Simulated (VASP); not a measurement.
Crystal: LuAl3N4.

```
Lu Al N
1.0
     3.14641    0.01175   -0.02415
    -1.56303    2.72671    0.03665
    -0.07918    0.09306   10.64263
Lu Al N
1 3 4
Direct
  0.97237 0.97378 0.90377
  0.32965 0.66749 0.65070
  0.37247 0.67086 0.17613
  0.67643 0.36101 0.42617
  0.37472 0.66287 0.47331
  0.31937 0.64007 0.99906
  0.69188 0.31061 0.23662
  0.67074 0.34026 0.71415
```

The cell was built by a generator and needn't be a form met in nature.

```yaml
Program: VASP 6.6.1
Task: relaxation of cell and atoms
Functional: PBE
Potentials_or_basis: VASP PAW PBE potentials, release 64 (Lu, Al, N)
Cutoff: 520 eV
k_mesh: 6 × 6 × 2
Occupations: gaussian, width 0.05 eV
Spin: no spin polarisation
```

At the start: pressure 4.1 GPa; volume 11.44 Å³/atom.

**Question.** Where does the relaxation end?

**Answer.** Over 33 steps the energy falls by 85.1 meV/atom and the volume is 11.68 Å³/atom (+2.2 %); space group P3m1 (No. 156, to 0.05 Å).

Step by step:
```csv
step,energy change (eV),largest force (eV/Å),pressure (GPa),volume (Å³)
1,0.0000,4.8668,4.12,91.49
2,-0.3019,2.2244,-1.31,95.35
3,-0.5926,0.6260,-1.60,93.54
4,-0.5925,0.5852,0.20,93.50
5,-0.6420,0.3755,-0.29,93.78
6,-0.6423,0.3795,-0.56,93.81
7,-0.6588,0.2736,-0.67,93.39
8,-0.6588,0.2948,0.17,93.31
9,-0.6590,0.2850,0.34,93.34
10,-0.6660,0.1476,-0.09,93.47
11,-0.6664,0.2096,0.02,93.50
12,-0.6713,0.1379,-0.27,93.60
13,-0.6714,0.1470,-0.18,93.60
14,-0.6747,0.0850,-0.07,93.48
15,-0.6760,0.1755,0.36,93.33
16,-0.6779,0.1179,-0.10,93.41
17,-0.6792,0.1092,-0.32,93.53
18,-0.6801,0.0760,-0.03,93.37
19,-0.6801,0.0998,0.31,93.29
20,-0.6802,0.0850,0.03,93.31
21,-0.6802,0.0952,0.27,93.30
22,-0.6802,0.0867,0.09,93.30
23,-0.6806,0.0415,0.25,93.31
24,-0.6807,0.0478,0.13,93.31
25,-0.6810,0.0353,0.02,93.40
26,-0.6810,0.0338,0.09,93.44
27,-0.6809,0.0479,-0.25,93.52
28,-0.6810,0.0477,-0.27,93.46
29,-0.6810,0.0508,-0.21,93.45
30,-0.6810,0.0560,-0.09,93.44
31,-0.6811,0.0386,-0.03,93.46
32,-0.6811,0.0364,0.03,93.45
33,-0.6812,0.0185,-0.27,93.48
```

Final structure:
```cif
data_structure
_symmetry_space_group_name_H-M 'P 1'
_symmetry_Int_Tables_number 1
_cell_length_a 3.2054
_cell_length_b 3.2035
_cell_length_c 10.5108
_cell_angle_alpha 90.030
_cell_angle_beta 90.007
_cell_angle_gamma 119.994
_cell_volume 93.48
loop_
_atom_site_label
_atom_site_type_symbol
_atom_site_fract_x
_atom_site_fract_y
_atom_site_fract_z
_atom_site_occupancy
Lu1 Lu 0.00637 0.99164 0.90148 1
Al1 Al 0.34393 0.66393 0.65343 1
Al2 Al 0.34200 0.66081 0.17744 1
Al3 Al 0.67751 0.32954 0.41574 1
N1 N 0.34410 0.66305 0.47505 1
N2 N 0.34049 0.65916 0.99969 1
N3 N 0.67579 0.32796 0.23711 1
N4 N 0.67744 0.33085 0.71998 1
```

Timing: the PBE cell relaxation behind this (8 atoms in its input) took 28 min (wall time) on one MPI rank of Intel Xeon Platinum 8488C (Sapphire Rapids). Command: `mpirun -np 1 vasp_std > vasp.out`. The host was shared with other jobs.

Checking the settings:

The output of the VASP run above holds a warning:

```
You have a (more or less) 'small supercell' and for smaller cells
it is recommended to use the reciprocal-space projection scheme!
The real-space optimization is not efficient for small cells and it
is also less accurate ...
Therefore, set LREAL=.FALSE. in the INCAR file.
```

LREAL = Auto evaluates the projectors on a real-space grid. That approximation is meant to save time in large cells, and LREAL = .FALSE. avoids its error.

So the calculation was run again with this line in the INCAR, all else as before:

```
LREAL = .FALSE.
```

The warning no longer appears.

|  | first run | second run |
| --- | --- | --- |
| relaxed volume per atom (Å³) | 11.68 | 11.67 |
| relaxed length of the first cell vector (Å) | 3.205 | 3.204 |
| relaxed length of the second cell vector (Å) | 3.203 | 3.203 |
| relaxed length of the third cell vector (Å) | 10.511 | 10.504 |

Here the values hardly move, which could only be known by checking.

Both runs used VASP 6.6.1, the later one in a build with local bug fixes. The second took 16 min on one core of an Intel Xeon 6975P-C, on a shared host.
